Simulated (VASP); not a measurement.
Input of a VASP 6.6.1 run:

Contents of POSCAR:

```
NaH
1.0
    2.9323912055      0.0000000000      0.0000000000
    0.0000000000      2.9323912055      0.0000000000
    0.0000000000      0.0000000000      2.9323912055
Na H
1 1
Direct
    0.0000000000      0.0000000000      0.0000000000
    0.5000000000      0.5000000000      0.5000000000
```

The input INCAR.step1:

```
ALGO = Normal
EDIFF = 1E-8
ENCUT = 500
ISMEAR = 0
LASPH = True
LCHARG = False
LMIXTAU = True
LREAL = False
LWAVE = True
METAGGA = R2SCAN
NELM = 80
PREC = Accurate
SIGMA = 0.01
```

The input INCAR.step2:

```
ALGO = Exact
EDIFF = 1E-8
ENCUT = 500
ISMEAR = 0
ISTART = 1
LASPH = True
LCHARG = False
LMIXTAU = True
LOPTICS = True
LREAL = False
LWAVE = True
METAGGA = R2SCAN
NBANDS = 143
NELM = 1
PREC = Accurate
SIGMA = 0.01
```

Contents of INCAR.step3:

```
ALGO = EVGW0
EDIFF = 1E-8
ENCUT = 500
ENCUTGW = 180.0
ISMEAR = 0
ISTART = 1
LASPH = True
LCHARG = False
LMIXTAU = True
LREAL = False
LWAVE = False
METAGGA = R2SCAN
NBANDS = 143
NBANDSGW = 13
NELMGW = 1
NOMEGA = 48
PREC = Accurate
PRECFOCK = Fast
SIGMA = 0.01
```

KPOINTS

```
k-points
0
Gamma
  6 6 6
```

Potentials or basis: VASP PAW PBE potentials, release 64 (Na_sv_GW, H_GW).

The run is started by

```console
$ cat potpaw_PBE.64/Na_sv_GW/POTCAR potpaw_PBE.64/H_GW/POTCAR > POTCAR
$ cp INCAR.step1 INCAR
$ mpirun -np 1 vasp_std > vasp.out
$ cp INCAR.step2 INCAR
$ mpirun -np 1 vasp_std > vasp.out
$ cp INCAR.step3 INCAR
$ mpirun -np 1 vasp_std > vasp.out
```

(1) What does it give for the quasiparticle gap?

(2) What does it give for the least direct quasiparticle gap?

(3) Predict the least direct gap of the starting levels on the mesh.

(4) Estimate the band gap of the starting levels on the mesh.

## Answers

(1) 3.56 eV.

(2) 7.29 eV.

(3) 4.92 eV.

(4) 1.37 eV.

Caveat: screening cutoff and mesh are small and nothing is extrapolated, so the quasiparticle values aren't converged.

Cost: the VASP run behind this (2 atoms in its input) took 7.5 min of wall time on one MPI rank of Intel Xeon Platinum 8259CL (Skylake/Cascade Lake). The host was shared with other jobs.

A closer look at the VASP input:

There is a warning in the output of the VASP run above:

```
Automatic setting of frequency mesh for GW failed. Frequency mesh
properly not suitable for determining QP energies. Consider
increasing number of kpoints.
```

The frequency grid, with NOMEGA = 48 and OMEGAMAX left to VASP, is too coarse for a Kohn–Sham gap of 1.37 eV. The warning speaks of k-points, but it appears when OMEGAMAX/NOMEGA is more than about half the Kohn–Sham gap, and a denser frequency grid ends it on the same k mesh.

The run was repeated with these lines in the INCAR, and nothing else changed:

```
NOMEGA = 96
OMEGAMAX = 30
```

The warning no longer appears. A third run, with NOMEGA = 192, tests whether that is enough.

|  | first run | second run | third run |
| --- | --- | --- | --- |
| quasiparticle gap (eV) | 3.56 | 3.44 | 3.44 |
| least direct quasiparticle gap (eV) | 7.29 | 7.12 | 7.12 |

The coarse grid made the gap 0.12 eV too wide. Refining further doesn't move it, so about 3.44 eV is the value to keep from these settings. The k mesh, the bands and the response cutoff are unchanged, so this says nothing about their convergence.

All runs used VASP 6.6.1, the later ones in a build with local bug fixes that don't change this comparison. The second took 6.9 min on one core of an Intel Xeon Platinum 8259CL, on a shared host.
